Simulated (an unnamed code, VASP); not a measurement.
## GaN: VASP beside the unnamed code

Aim: how closely do two programs agree when they are given the same cell, functional and k mesh? The cell is taken from a series of runs on this material, whose earlier steps may have relaxed, scaled, displaced or heated it; both programs get it as it stands.

Method: plane waves, with VASP 6.6.1 beside it; G0W0 gap at PBE, in the unnamed code.

### Step 1. Starting point

The cell holds 4 atoms: 2 Ga and 2 N. Its edges and angles: a = 3.211 Å, b = 3.211 Å, c = 29.400 Å, α = 90.0°, β = 90.0°, γ = 120.0°. Vacuum lies along c.

Coordinates:

```xyz
4
Lattice="3.2114 0.0000 0.0000 -1.6057 2.7811 0.0000 0.0000 0.0000 29.4000" Properties=species:S:1:pos:R:3
Ga    0.0000    1.8541   13.1884
Ga    0.0000    0.0000   16.2346
N     1.6057    0.9270   13.1521
N     0.0000    1.8541   16.2479
```

### Step 2. VASP: G0W0 gap, PBE

Quasiparticle shifts depend on high empty states and on the cores, so they are the hardest test of two PAW sets.

Lines of VASP's logs that name or quote its potential files are left out.

The run reads the wave functions of an earlier VASP run, which isn't shown here.

File INCAR:

```
SYSTEM = GaN
PREC = Accurate
ENCUT = 450
ISMEAR = 0
SIGMA = 0.01
LREAL = .FALSE.
GGA = PE
NBANDS = 176
ALGO = EVGW0
NELMGW = 1
ENCUTGW = 41
NOMEGA = 64
PRECFOCK = Fast
NBANDSGW = 32
LWAVE = .FALSE.
LCHARG = .FALSE.
```

File POSCAR:

```
GaN
1.0
    3.2113904918      0.0000000000      0.0000000000
   -1.6056952459      2.7811457474      0.0000000000
    0.0000000000      0.0000000000     29.4000000000
Ga N
2 2
Direct
    0.3333333333      0.6666666667      0.4485857969
    0.0000000000      0.0000000000      0.5521986251
    0.6666666667      0.3333333333      0.4473506236
    0.3333333333      0.6666666667      0.5526493764
```

File KPOINTS:

```
Automatic mesh
0
Gamma
6 6 1
0 0 0
```

Potentials, in the order of the species: Ga_d_GW and N_GW (PBE family, release 64).

Launch:

```console
mpirun -np 8 vasp_std
```

Numbers of over 12 decimals in the logs are rounded to 6 here.

The program printed:

```text
[banner, memory and clock lines left out]
running    8 mpi-ranks, on    1 nodes
 distrk:  each k-point on    8 cores,    1 groups
 distr:  one band on    1 cores,    8 groups

 POSCAR found type information on POSCAR GaN
 POSCAR found :  2 types and       4 ions
|                                                                             |
|           W    W    AA    RRRRR   N    N  II  N    N   GGGG   !!!           |
|           W    W   A  A   R    R  NN   N  II  NN   N  G    G  !!!           |
|           W    W  A    A  R    R  N N  N  II  N N  N  G       !!!           |
|           W WW W  AAAAAA  RRRRR   N  N N  II  N  N N  G  GGG   !            |
|           WW  WW  A    A  R   R   N   NN  II  N   NN  G    G                |
|           W    W  A    A  R    R  N    N  II  N    N   GGGG   !!!           |
|                                                                             |
|     For optimal performance we recommend to set                             |
|       NCORE = 2 up to number-of-cores-per-socket                            |
|     NCORE specifies how many cores store one orbital (NPAR=cpu/NCORE).      |
|     This setting can greatly improve the performance of VASP for DFT.       |
|     The default, NCORE=1 might be grossly inefficient on modern             |
|     multi-core architectures or massively parallel machines. Do your [...]  |
|     Unfortunately you need to use the default for GW and RPA                |
|     calculations (for HF NCORE is supported but not extensively tested      |
|     yet).                                                                   |
|                                                                             |

|                                                                             |
|           W    W    AA    RRRRR   N    N  II  N    N   GGGG   !!!           |
|           W    W   A  A   R    R  NN   N  II  NN   N  G    G  !!!           |
|           W    W  A    A  R    R  N N  N  II  N N  N  G       !!!           |
|           W WW W  AAAAAA  RRRRR   N  N N  II  N  N N  G  GGG   !            |
|           WW  WW  A    A  R   R   N   NN  II  N   NN  G    G                |
|           W    W  A    A  R    R  N    N  II  N    N   GGGG   !!!           |
|                                                                             |
|     The default for ENCUTGWSOFT is different in this version of VASP.       |
|     please manually set ENCUTGWSOFT =41 in the INCAR file.                  |
|                                                                             |

 LDA part: xc-table for (Slater+PW92), standard interpolation
 found WAVECAR, reading the header
 POSCAR, INCAR and KPOINTS ok, starting setup
 FFT: planning ... GRIDC
 FFT: planning ... GRID_SOFT
 FFT: planning ... GRID
 reading WAVECAR
 the WAVECAR file was read successfully
 initial charge from wavefunction

 The Fermi energy was updated, please check that it is located mid-gap
 values below the HOMO (VB) or above the LUMO (CB) will cause erroneous energies
 E-fermi :  -2.5817

 calculate exact exchange contribution
 the WAVEDER file was read successfully
energies w=
    0.000    0.000    0.754    0.000    1.506    0.000    2.255    0.000
    3.000    0.000    3.738    0.000    4.468    0.000    5.191    0.000
    5.905    0.000    6.609    0.000    7.304    0.000    7.990    0.000
    8.666    0.000    9.333    0.000    9.991    0.000   10.642    0.000
   11.287    0.000   11.925    0.000   12.558    0.000   13.187    0.000
   13.814    0.000   14.439    0.000   15.064    0.000   15.690    0.000
   16.319    0.000   16.953    0.000   17.592    0.000   18.239    0.000
   18.895    0.000   19.563    0.000   20.244    0.000   20.942    0.000
   21.658    0.000   22.396    0.000   23.159    0.000   23.949    0.000
   24.772    0.000   25.631    0.000   26.532    0.000   27.479    0.000
   28.481    0.000   29.544    0.000   30.677    0.000   31.891    0.000
   33.198    0.000   34.613    0.000   36.152    0.000   37.837    0.000
   39.694    0.000   41.755    0.000   44.058    0.000   46.654    0.000
   49.608    0.000   53.001    0.000   56.945    0.000   61.588    0.000
   67.137    0.000   73.886    0.000   82.272    0.000   92.964    0.000
  107.056    0.000  126.449    0.000  154.783    0.000  200.000    0.000
 responsefunction array rank=     176
 LDA part: xc-table for (Slater+PW92), standard interpolation

 allocating   8 responsefunctions rank=   176
 shmem allocating  64 responsefunctions rank=   176
 response function shared by NCSHMEM nodes    1
 Doing            8  frequencies on each core in blocks of           64
NQ=   1    0.0000    0.0000    0.0000,
|.........|.........|.........|.........|.........|.........|.........|.........
 performed        283000 updates of chi_q(r,r)
 total number of BLAS operations         64.80 Gflops
NQ=   2    0.1667   -0.0000    0.0000,
|.........|.........|.........|.........|.........|.........|.........|.........
 performed        791000 updates of chi_q(r,r)
 total number of BLAS operations        172.97 Gflops
NQ=   3    0.3333    0.0000    0.0000,
|.........|.........|.........|.........|.........|.........|.........|.........
 performed       1299000 updates of chi_q(r,r)
 total number of BLAS operations        268.27 Gflops
NQ=   4    0.5000    0.0000    0.0000,
|.........|.........|.........|.........|.........|.........|.........|.........
 performed       1706000 updates of chi_q(r,r)
 total number of BLAS operations        351.73 Gflops
NQ=   5    0.1667    0.1667    0.0000,
|.........|.........|.........|.........|.........|.........|.........|.........
 performed       2248000 updates of chi_q(r,r)
 total number of BLAS operations        462.87 Gflops
NQ=   6    0.3333    0.1667    0.0000,
|.........|.........|.........|.........|.........|.........|.........|.........
 performed       2858000 updates of chi_q(r,r)
 total number of BLAS operations        578.66 Gflops
NQ=   7    0.3333    0.3333    0.0000,
|.........|.........|.........|.........|.........|.........|.........|.........
 performed       3197000 updates of chi_q(r,r)
 total number of BLAS operations        635.05 Gflops
 resolving degeneracies of screened two electron integrals

 calculate QP shifts <psi_nk| G(iteration)W_0 |psi_nk>: iteration 1
 entering main loop
```

From OUTCAR (step 2):

```text
ion  position               nearest neighbor table
   1  0.333  0.667  0.449-   3 1.85   3 1.85   3 1.85
   2  0.000  0.000  0.552-   4 1.85   4 1.85   4 1.85
   3  0.667  0.333  0.447-   1 1.85   1 1.85   1 1.85
   4  0.333  0.667  0.553-   2 1.85   2 1.85   2 1.85

  LATTYP: Found a hexagonal cell.
 ALAT       =     3.2113904918
 C/A-ratio  =     9.1549128252

 Subroutine GETGRP returns: Found  6 space group operations
 (whereof  6 operations were pure point group operations)

The static configuration has the point symmetry C_3v.

 Found      7 irreducible k-points:

   k-points           NKPTS =      7   k-points in BZ     NKDIM =     36   number of bands    NBANDS=    176

   dimension x,y,z NGX =    24 NGY =   24 NGZ =  210
   dimension x,y,z NGXF=    48 NGYF=   48 NGZF=  420

   ENCUT  =  450.0 eV  33.07 Ry    5.75 a.u.   5.55  5.55 50.85*2*pi/ulx,y,z

   NELECT =      36.0000    total number of electrons

  energy-cutoff  :      450.00
  volume of cell :      262.58
      direct lattice vectors                 reciprocal lattice vectors
     3.211390492  0.000000000  0.000000000     0.311391593  0.179782020  0.000000000
    -1.605695246  2.781145747  0.000000000     0.000000000  0.359564040  0.000000000
     0.000000000  0.000000000 29.400000000     0.000000000  0.000000000  0.034013605

 k-points in reciprocal lattice and weights: Automatic mesh
   0.00000000  0.00000000  0.00000000       0.028
   0.16666667 -0.00000000  0.00000000       0.167
   0.33333333  0.00000000  0.00000000       0.167
   0.50000000  0.00000000  0.00000000       0.083
   0.16666667  0.16666667  0.00000000       0.167
   0.33333333  0.16666667  0.00000000       0.333
   0.33333333  0.33333333  0.00000000       0.056

 E-fermi :  -2.5817

 QP shifts <psi_nk| G(iteration)W_0 |psi_nk>: iteration 1
 for sc-GW calculations column KS-energies equals QP-energies in previous step
 and V_xc(KS)=  KS-energies - (<T + V_ion + V_H > + <T+V_H+V_ion>^1  + <V_x>^1)
 k-point   1 :       0.0000    0.0000    0.0000
  band No.  KS-energies  QP-energies   sigma(KS)   V_xc(KS)     V^pw_x(r,r')   Z            occupation Imag(sigma)
    ...
     15      -4.2024      -4.8650     -18.4270     -17.5762     -21.4065       0.7788       2.0000       0.1322
     16      -4.2024      -4.8650     -18.4270     -17.5762     -21.4065       0.7788       2.0000       0.1322
     17      -3.6813      -4.3320     -18.4172     -17.5818     -21.3800       0.7788       2.0000       0.1319
     18      -3.6813      -4.3320     -18.4172     -17.5818     -21.3800       0.7788       2.0000       0.1319
     19      -1.7397      -0.5775     -10.1033     -11.5185      -7.6222       0.8212       0.0000      -0.0917
     20      -0.3631       1.1202     -10.2135     -12.0380      -7.6158       0.8130       0.0000      -0.1058
     21       1.2121       1.5907      -3.1369      -3.5631      -1.6828       0.8882       0.0000      -0.0761
     22       1.6666       1.8691      -2.5202      -2.7445      -1.2765       0.9027       0.0000      -0.0663
    ...

 k-point   2 :       0.1667   -0.0000    0.0000
  band No.  KS-energies  QP-energies   sigma(KS)   V_xc(KS)     V^pw_x(r,r')   Z            occupation Imag(sigma)
    ...
     15      -5.5195      -6.3686     -16.7270     -15.6165     -19.7696       0.7647       2.0000       0.1796
     16      -4.7530      -5.5371     -15.2410     -14.2000     -18.3575       0.7532       2.0000       0.1886
     17      -4.7150      -5.3975     -17.9387     -17.0582     -21.0081       0.7751       2.0000       0.1428
     18      -4.1848      -4.8500     -17.9549     -17.0967     -21.0076       0.7751       2.0000       0.1422
     19      -0.3997       0.8472     -10.2340     -11.7695      -7.8568       0.8121       0.0000      -0.1024
     20       0.6820       2.0076      -9.1243     -10.7552      -6.7268       0.8128       0.0000      -0.1165
     21       1.7517       2.4580      -4.8576      -5.6772      -3.0973       0.8617       0.0000      -0.0951
     22       2.2347       2.7397      -3.9485      -4.5216      -2.3998       0.8811       0.0000      -0.0826
    ...

 k-point   3 :       0.3333    0.0000    0.0000
  band No.  KS-energies  QP-energies   sigma(KS)   V_xc(KS)     V^pw_x(r,r')   Z            occupation Imag(sigma)
    ...
     15      -5.6005      -6.2830     -17.1906     -16.2970     -20.4569       0.7636       2.0000       0.1652
     16      -5.4579      -6.3937     -14.5539     -13.2997     -17.6139       0.7462       2.0000       0.2161
     17      -5.0584      -5.7187     -17.2354     -16.3713     -20.4842       0.7642       2.0000       0.1640
     18      -4.0111      -4.7166     -15.8329     -14.8965     -18.9018       0.7535       2.0000       0.1693
     19       0.8541       2.2633     -10.0078     -11.7570      -7.1477       0.8056       0.0000      -0.1249
     20       1.1201       2.3533      -8.3794      -9.9034      -5.5705       0.8093       0.0000      -0.1264
     21       1.9981       3.3530      -8.5873     -10.2756      -5.8905       0.8025       0.0000      -0.1421
     22       2.7760       4.2151      -8.2792     -10.0545      -5.2442       0.8107       0.0000      -0.1424
    ...

 k-point   4 :       0.5000    0.0000    0.0000
  band No.  KS-energies  QP-energies   sigma(KS)   V_xc(KS)     V^pw_x(r,r')   Z            occupation Imag(sigma)
    ...
     15      -5.9966      -6.6651     -16.8680     -15.9886     -20.2301       0.7602       2.0000       0.1763
     16      -5.4501      -6.0954     -16.9222     -16.0740     -20.2656       0.7608       2.0000       0.1746
     17      -4.4746      -5.2406     -15.8173     -14.8025     -18.8511       0.7549       2.0000       0.1718
     18      -3.6854      -4.3832     -16.1625     -15.2362     -19.2246       0.7533       2.0000       0.1634
     19       0.3530       1.4683      -8.2206      -9.5894      -5.3265       0.8147       0.0000      -0.1124
     20       1.1935       2.5606      -9.1527     -10.8452      -6.1630       0.8077       0.0000      -0.1261
     21       2.0240       3.5672      -9.5146     -11.4319      -6.3952       0.8049       0.0000      -0.1327
     22       2.4156       3.7791      -8.1525      -9.8469      -5.0574       0.8047       0.0000      -0.1524
    ...

[... 3 further parts left out ...]
```

### Rerun on a finer frequency grid

The frequency grid of VASP's run of step 2 drew no warning, which doesn't mean that it is fine enough. NOMEGA = 64 has to cover frequencies up to 200 eV, and near 10 eV its points are 0.65 eV apart. Unless CSHIFT is set, fewer frequencies also mean a wider broadening of the response, and a wide broadening shifts the quasiparticle levels.

The cure is more frequencies, with the end of the grid's dense part (OMEGAMAX) set by hand. CSHIFT is fixed as well, or the broadening would change with every grid. After a fresh ground state and empty bands, the GW step runs with these changes:

```diff
-NOMEGA = 64
+NOMEGA = 384
+MAXMEM = 1400
+OMEGAMAX = 30
+CSHIFT = 0.2
```

MAXMEM only caps each rank's memory. Started by `mpirun -np 8 vasp_std`, it gives these band edges in OUTCAR:

```text
 k-point   7 :       0.3333    0.3333    0.0000
  band No.  KS-energies  QP-energies   sigma(KS)   V_xc(KS)     V^pw_x(r,r')   Z            occupation Imag(sigma)
    ...
     18      -3.4236      -4.0707     -16.5615     -15.7034     -19.7149       0.7541       2.0000       0.0490
    ...
 k-point   1 :       0.0000    0.0000    0.0000
  band No.  KS-energies  QP-energies   sigma(KS)   V_xc(KS)     V^pw_x(r,r')   Z            occupation Imag(sigma)
    ...
     19      -1.7397      -0.6133     -10.1430     -11.5185      -7.6222       0.8189       0.0000      -0.0297
```

The series that tests it:

| run | NOMEGA | OMEGAMAX (eV) | CSHIFT (eV) | spacing near 10 eV (eV) | gap (eV) |
| --- | --- | --- | --- | --- | --- |
| first run | 64 | default | default | 0.65 | 3.521 |
| the same again | 64 | default | default | 0.65 | 3.521 |
| test | 192 | 30 | 0.4 | 0.30 | 3.482 |
| test | 192 | 30 | 0.2 | 0.30 | 3.453 |
| rerun | 384 | 30 | 0.2 | 0.15 | 3.457 |

Doubling the grid from 192 to 384 points moves the gap by 4 meV. Halving the broadening from 0.4 to 0.2 eV moves it by 29 meV. So the frequency integration is now good to about 0.03 eV. The first run was on 8 MPI ranks of Intel Xeon Platinum 8559C (Emerald Rapids), shared host. The new runs used another build of VASP 6.6.1, on 8 MPI ranks of AMD EPYC (Zen 4) in a virtual machine, shared host.

The quasiparticle gap on this mesh is 3.46 eV, not 3.52 eV: the first grid put it 0.06 eV (2 %) too high. The smallest direct gap goes from 3.75 to 3.69 eV. Anything else that rests on VASP's first quasiparticle levels still carries the first grid's error. The reruns keep the bands, response cutoff and k mesh of the first, so they say nothing about convergence in those.

[end of part 1 of 2]

[Lines on the potential files, build, host, timing and source positions are cut from VASP's logs without a mark.]

[Logs are printed without paths, hosts, clocks, repeated set-up lines and the standing remarks that a program may print on its own settings, such as how far it seeks lower states.]

[Hosts, paths, dates, database ids (printed as entryN), source tags and the programs' standing remarks are cut or masked in the printed files.]
